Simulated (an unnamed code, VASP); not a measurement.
# Cross-check of PtSe2 between VASP and the unnamed code, part 2 of 2

One calculation is typed for both programs; each brings its own data sets. How far apart do they land? The cell is taken from a series of runs on this material, whose earlier steps may have relaxed, scaled, displaced or heated it; both programs get it as it stands.

VASP 6.6.1 and the unnamed code.

So far: The structure; VASP: zone-centre phonons, PBE.

**3. The unnamed code: zone-centre phonons, PBE**

Level of this step: the unnamed code beside VASP: Kohn-Sham DFT, plane waves, PBE (unnamed code).

The unnamed code runs on its PAW soft_1 files.

The same cell, functional, mesh and smearing now go to the unnamed code, which takes its cutoff from its data sets.

The input, input.yaml:

```yaml
crystal:
  lattice:
    - [3.6356522759, 0.0, 0.0]
    - [-1.817826138, 3.2430242472, 0.0]
    - [0.0, 0.0, 30.46]
  atoms:
    - { symbol: Pt, position: [0.3392100969, 0.6784201938, 0.3282994091] }
    - { symbol: Se, position: [0.6637282849, 0.3274565697, 0.375569462] }
    - { symbol: Se, position: [0.6637282849, 0.3274565697, 0.2810293561] }
  periodic: [true, true, false]
kpoints:
  mp_grid: { grid: [15, 15, 1] }
hamiltonian:
  xc: pbe
  pseudopotentials: { kind: paw, paw: { folder: soft_1 } }
scf:
  occupations: { method: methfessel_paxton, width: 0.2 }
output:
  eigenvalues: true
phonons:
  method: dfpt
```

The run is started by

```bash
dft run input.yaml --threads 4 --pin off --max-ram 16384MiB --backend cpu --events-out ev --progress --plain --runs-dir out
```

Numbers of over 12 decimals in the logs are rounded to 6 here.

Log:

```text
Warning: crystal.symmetry: narrowed to the stabiliser of the run's FFT grids — unitary ops 4 → 2. A phonons.method: dfpt run fills in the rows of the dynamical matrix that it does not solve by its symmetry operations, which is exact only for operations that map its FFT grids onto themselves: filled in by any other, the frequencies could depend on the order in which like atoms are typed, or, by more than the grids' own error, on where the crystal sits among the grids' points. Excluded: 2 operations. The run can therefore solve more perturbations, solve them on more k-points, or both, and cost more. [rest of the remark cut]
Engine: dft, aarch64-unknown-linux-gnu
Pseudopotentials: kind: paw
Pseudopotential: Pt, paw, valence charge 18, recommended cutoff 420 eV (normal), soft_1/Pt.paw
Pseudopotential: Se, paw, valence charge 16, recommended cutoff 420 eV (normal), soft_1/Se.paw
Functional definition: PBE
  parameter kappa = 0.804
  parameter beta = 0.066725
  exchange = pbe_x(kappa = kappa, mu = beta*pi^2/3)
  correlation = pbe_c(beta = beta)
Crystal: 3 atoms, lattice volume = 359.139 Å³
Basis set: ecut = 420 eV, 7009 PW (Γ), exchange–correlation on 50×50×432 points (8 copies of the dense FFT grid, shifted against one another)
Bands: 30, of which v1, the nominal top of the filled ones, is band 25 counted from 1 (24 counted from 0)
Symmetry: 4 space group operations
k-points: 64 of 225 (irreducible under 2 space group operations, time reversal used)
Non-local potential: Pt, projectors of the file, l = 0: 3, l = 1: 2, l = 2: 2, l = 3: 1
Non-local potential: Se, projectors of the file, l = 0: 2, l = 1: 2, l = 2: 3, l = 3: 1
PAW form: soft (Blöchl's): semilocal exchange-correlation on the pseudo side does not see the compensation charge
PAW one-centre angular grid: Pt, 590 points (default); XC on 64 Gauss nodes
PAW one-centre angular grid: Se, 590 points (default); XC on 64 Gauss nodes
Initial density: superposition of atomic densities (neutral atoms: chi_scale 0, normalization atom)
Initial wavefunctions: pseudopotential atomic-orbital guess
Functional: x = pbe(κ = 0.804, μ = 0.219515), c = pbe(β = 0.066725)
SCF iter   1: F=—  HF=-23463.222077 eV  |F-HF|=—  |Δ(HF+E_count)|=         —  Δρ=2.76e-2  dr2=2.98e0  ethr=3.10e-3  ⟨swp⟩=11.4  Hψ=10905  notcnv=0
preconditioner: auto → LDOS  [metal: Δε(μ)=0.013 eV  Ē_g=8.765 eV  σ=0.200 eV  W_gap=0.06  n_scr=24 (ndim 8)  ℏωp=9.2 eV  f_vac=0.782  D(μ)=2.42/eV (n_scr^D=10)  β→1.0]
SCF iter   2: F=—  HF=-23462.769677 eV  |F-HF|=—  |Δ(HF+E_count)|=   4.52e-1  S|Δr|=    0.00e0  Δρ=8.08e-3  dr2=2.31e-1  ethr=3.10e-3  ⟨swp⟩=3.0  Hψ=5027  notcnv=0  defer=1
SCF iter   3: F=—  HF=-23462.712763 eV  |F-HF|=—  |Δ(HF+E_count)|=   5.69e-2  S|Δr|=    0.00e0  Δρ=3.40e-3  dr2=5.36e-2  ethr=4.62e-4  ⟨swp⟩=3.0  Hψ=4453  notcnv=0  defer=1
SCF iter   4: F=—  HF=-23462.697717 eV  |F-HF|=—  |Δ(HF+E_count)|=   1.50e-2  S|Δr|=    0.00e0  Δρ=1.24e-3  dr2=6.87e-3  ethr=1.07e-4  ⟨swp⟩=4.0  Hψ=5104  notcnv=0
SCF iter   5: F=—  HF=-23462.696442 eV  |F-HF|=—  |Δ(HF+E_count)|=   1.27e-3  S|Δr|=    0.00e0  Δρ=1.96e-4  dr2=1.70e-4  ethr=1.37e-5  ⟨swp⟩=2.6  Hψ=3202  notcnv=0
SCF iter   6: F=—  HF=-23462.696482 eV  |F-HF|=—  |Δ(HF+E_count)|=   3.95e-5  S|Δr|=    0.00e0  Δρ=3.96e-5  dr2=9.00e-6  ethr=3.41e-7  ⟨swp⟩=3.2  Hψ=4003  notcnv=0
SCF iter   7: F=—  HF=-23462.696487 eV  |F-HF|=—  |Δ(HF+E_count)|=   4.65e-6  S|Δr|=    0.00e0  Δρ=6.51e-6  dr2=1.64e-7  ethr=1.80e-8  ⟨swp⟩=3.1  Hψ=3384  notcnv=0
SCF iter   8: F=—  HF=-23462.696584 eV  |F-HF|=—  |Δ(HF+E_count)|=   9.71e-5  S|Δr|=    0.00e0  Δρ=1.61e-6  dr2=1.32e-8  ethr=3.28e-10  ⟨swp⟩=4.0  Hψ=4638  notcnv=0
SCF iter   9: F=—  HF=-23462.696584 eV  |F-HF|=—  |Δ(HF+E_count)|=   3.60e-8  S|Δr|=    0.00e0  Δρ=4.58e-7  dr2=1.53e-9  ethr=2.64e-11  ⟨swp⟩=3.1  Hψ=3916  notcnv=0
SCF iter  10: F=—  HF=-23462.696584 eV  |F-HF|=—  |Δ(HF+E_count)|=   1.36e-8  S|Δr|=    0.00e0  Δρ=1.75e-7  dr2=1.93e-10  ethr=3.06e-12  ⟨swp⟩=3.2  Hψ=3481  notcnv=0
SCF iter  11: F=—  HF=-23462.696584 eV  |F-HF|=—  |Δ(HF+E_count)|=  6.69e-10  S|Δr|=    0.00e0  Δρ=6.04e-8  dr2=1.82e-11  ethr=1.00e-12  ⟨swp⟩=3.0  Hψ=3177  notcnv=0
SCF iter  12: F=-23462.696584 eV  HF=-23462.696584 eV  |F-HF|=1.09e-10  |Δ(HF+E_count)|=  3.17e-10  S|Δr|=    0.00e0  Δρ=1.02e-8  dr2=6.12e-13  ethr=1.00e-12  ⟨swp⟩=14.6  Hψ=13413  notcnv=0
SCF 1 converged in 12 iterations: F = -23462.696584 eV  dr2 = 6.12e-13
  greatest PAW one-centre occupation: 1.000 electrons in one spin orbital (limit 2), on the Pt atom at site 0 (counted from 0), in its partial waves of l = 0
DFPT response loops at Γ: preconditioner auto → none (partly filled bands, converged f_vac=0.784); β = 0.50; Broyden in place of MSR1
SCF converged after 12 iterations
Stability not checked: this state was not tested for a lower state beside it, because cold or Methfessel-Paxton smearing, or corrected tetrahedra, fill the levels in a way that the test cannot read (fill_not_monotonic; see scf.lower_state_search)
Free energy (F): -23462.696584 eV
Harris-Foulkes:  -23462.696584 eV  (|F-HF|=1.09e-10)
Internal energy: -23462.694273 eV  (E = F + TS)
E sigma→0 (E₀):  -23462.696006 eV
Entropy (-TS):   -0.002310 eV (-0.770 meV/atom)
Fermi energy:    -4.674825 eV
Step filling:    the computed levels leave a gap of 0.0192 eV = 0.1 smearing widths at the electron count; against every level under it full and every level over it empty, smearing changes F+E_penalty+E_count by -1.426 meV and its σ→0 estimate by -0.849 meV
--- Per-component energies (eV) ---
  E_band       = -1841.877421
  E_kinetic    = 814.689751
  E_local      = -125881.118314  (includes V_loc(G=0)·N_el)
  E_nonlocal   = -502.815769
  E_hartree    = 62436.372836
  E_xc         = -400.286815
  E_vxc        = -449.113040  (∫ρ·V_xc dr)
  E_paw        = -13745.269604  (= ΣΔE_a)
  E_vpaw       = -696.265940  (= ΣTr[D̂ρ^β])
  E_aug_tail   = 0.000370  (compensation charges beyond the density's cutoff)
  E_ewald      = 53815.733270
  E_smearing   = -0.002310  (= −TS)
  E_closure    = -0.000000  (closes the sum)
  Σ components = -23462.696584   (vs F -23462.696584, Δ=0.00e0)
--- Band table (eV; the first three rows and the last of 64) ---
  k-point 0: bands = [... 21 lower, -7.0919, -5.9611, -4.2618, -4.1403, -4.0657, -3.7899, -2.2587, -0.4307, ... 1 higher]
  k-point 1: bands = [... 21 lower, -7.1517, -5.9152, -4.3650, -4.2467, -4.2144, -3.8944, -1.9630, -0.3724, ... 1 higher]
  k-point 2: bands = [... 21 lower, -7.3275, -5.8502, -4.7968, -4.6013, -4.1792, -4.0860, -1.3487 (-1.3487°), -0.2086, ... 1 higher]
  k-point 63: bands = [... 21 lower, -8.0867, -7.1000, -6.7473, -5.6382, -4.2718, -3.4582, -0.4592, 1.3651, ... 1 higher]
  ° read free of the cell's end (the report's vacuum.weakly_bound_levels)
--- Phonons (Γ-DFPT): 9 representative perturbations + reference, on 64 of 225 k-points (Σ response iterations 47) ---
  ASR residual: 4.991e-5 → 0.000e0 eV/Å²; symmetrization residual: 2.600e-5 eV/Å²
  The last average, over the group as it would stand without the narrowing to the FFT grids, took up to 1.057e-5 eV/Å² of the zone centre's force constants
  ASR residual per site (eV/Å²): 4.99e-5 2.62e-5 6.20e-6
  Γ frequencies (cm⁻¹): 0.00 0.00 0.00 95.30 98.89 100.06 108.83 128.18 190.04
  non-analytic LO–TO correction: not included (Born effective charges unavailable; polar crystals: no LO–TO splitting at Γ)
```

Wall time 4.7 min (4 threads of Arm Neoverse V1, shared host); peak memory 2.3 GiB.

**4. Differences**

Known differences besides the potentials themselves: the unnamed code cuts the interaction across the vacuum, VASP repeats the sheet with a dipole correction (LDIPOL); the data sets hold 50 valence electrons in the unnamed code (on its PAW soft_1 files) and 22 in VASP; the cutoff is 420 eV in the unnamed code and 500 eV in VASP. Total energies have different zeros and are not compared.

The two programs side by side:

| quantity | unnamed code | VASP | difference |
| --- | --- | --- | --- |
| frequency 1 of the sorted lists (cm⁻¹) | 0.0 | -22.6 | +22.6 |

That frequency is where the two lists differ most. Here are all the zone-centre modes by rising frequency (cm⁻¹; imaginary ones negative). Three are rigid translations and should lie at zero:

| program | modes |
| --- | --- |
| unnamed code | 0.0, 0.0, 0.0, 95.3, 98.9, 100.1, 108.8, 128.2, 190.0 |
| VASP | -22.6, -0.1, -0.1, 98.4, 99.7, 101.1, 110.3, 133.8, 191.1 |

Not compared: the zone-centre modes one by one (VASP has an acoustic mode far from zero). Where the cell holds vacuum, a pressure given here is an average over it and none of the material.

**5. Summary of results**

| Property | Result |
| --- | --- |
| difference in frequency 1 of the sorted lists (zone-centre phonons, PBE) | 23 cm⁻¹ |

**Reading.** The difference in frequency 1 of the sorted lists is 23 cm⁻¹ (zone-centre phonons, PBE). The data sets hold unlike numbers of valence electrons (50 in the unnamed code and 22 in VASP), so part of the differences may come from the potentials. What causes the difference of the zone-centre phonons, PBE pair stays open here. Such differences can come from data sets, numerical settings and the points named under the comparisons, not from the functional's error against experiment.

**Rerun: the dipole correction in a response run**

The run discussed here is from an earlier part, so its input isn't shown above.

The input of VASP's phonon run of PtSe2 at PBE combines linear response (IBRION = 8) with the dipole correction (LDIPOL). VASP doesn't warn of that, but in this version the combination can spoil the modes that move atoms along the normal. The modes show it: a free slab can be moved in any direction at no cost, so three of them must be zero, yet only two lie within 10 cm⁻¹ of zero.

The rerun leaves the dipole correction out. Changes to INCAR:

```diff
-LDIPOL = .TRUE.
-IDIPOL = 3
-DIPOL = 0.5 0.5 0.328
-LVHAR = .TRUE.
-KPAR = 2
+KPAR = 16
```

KPAR shares the k points among the ranks. Before and after:

| run | LDIPOL |
| --- | --- |
| first run | on |
| rerun | off |
| finite displacements | on |

The modes in cm⁻¹, with imaginary ones negative and each column sorted, so that a row need not be the same vibration throughout:

| no. | first run | rerun | finite displacements | unnamed code, unchanged |
| --- | --- | --- | --- | --- |
| 1 | -22.6 | -0.1 | -0.2 | 0.0 |
| 2 | -0.1 | -0.1 | -0.1 | 0.0 |
| 3 | -0.1 | -0.1 | 0.0 | 0.0 |
| 4 | 98.4 | 96.1 | 95.9 | 95.3 |
| 5 | 99.7 | 99.7 | 99.4 | 98.9 |
| 6 | 101.1 | 101.1 | 101.2 | 100.1 |
| 7 | 110.3 | 110.3 | 110.3 | 108.8 |
| 8 | 133.8 | 129.2 | 128.5 | 128.2 |
| 9 | 191.1 | 190.7 | 190.7 | 190.0 |

Finite displacements (IBRION = 6) are an independent check, and do work with the dipole correction. Row by row, the rerun and that check differ by at most 0.7 cm⁻¹. The first run was on 2 MPI ranks of AMD EPYC 7R13 (Zen 3), shared host. The new runs used another build of VASP 6.6.1, on 16 MPI ranks of AMD EPYC (Zen 4) in a virtual machine, shared host.

Row by row, the first run and the rerun differ most at no. 1 (-22.6 against -0.1 cm⁻¹). Row by row, the rerun and the unnamed code differ by at most 1.5 cm⁻¹. The new values replace the first ones. The other numbers above are still those of the first settings.

[Lines on the potential files, build, host, timing and source positions are cut from VASP's logs without a mark.]

[Logs are printed without paths, hosts, clocks, repeated set-up lines and the standing remarks that a program may print on its own settings, such as how far it seeks lower states.]

[Hosts, paths, dates, database ids (printed as entryN), source tags and the programs' standing remarks are cut or masked in the printed files.]

[VASP runs that did not converge can be left out without a line of their own.]
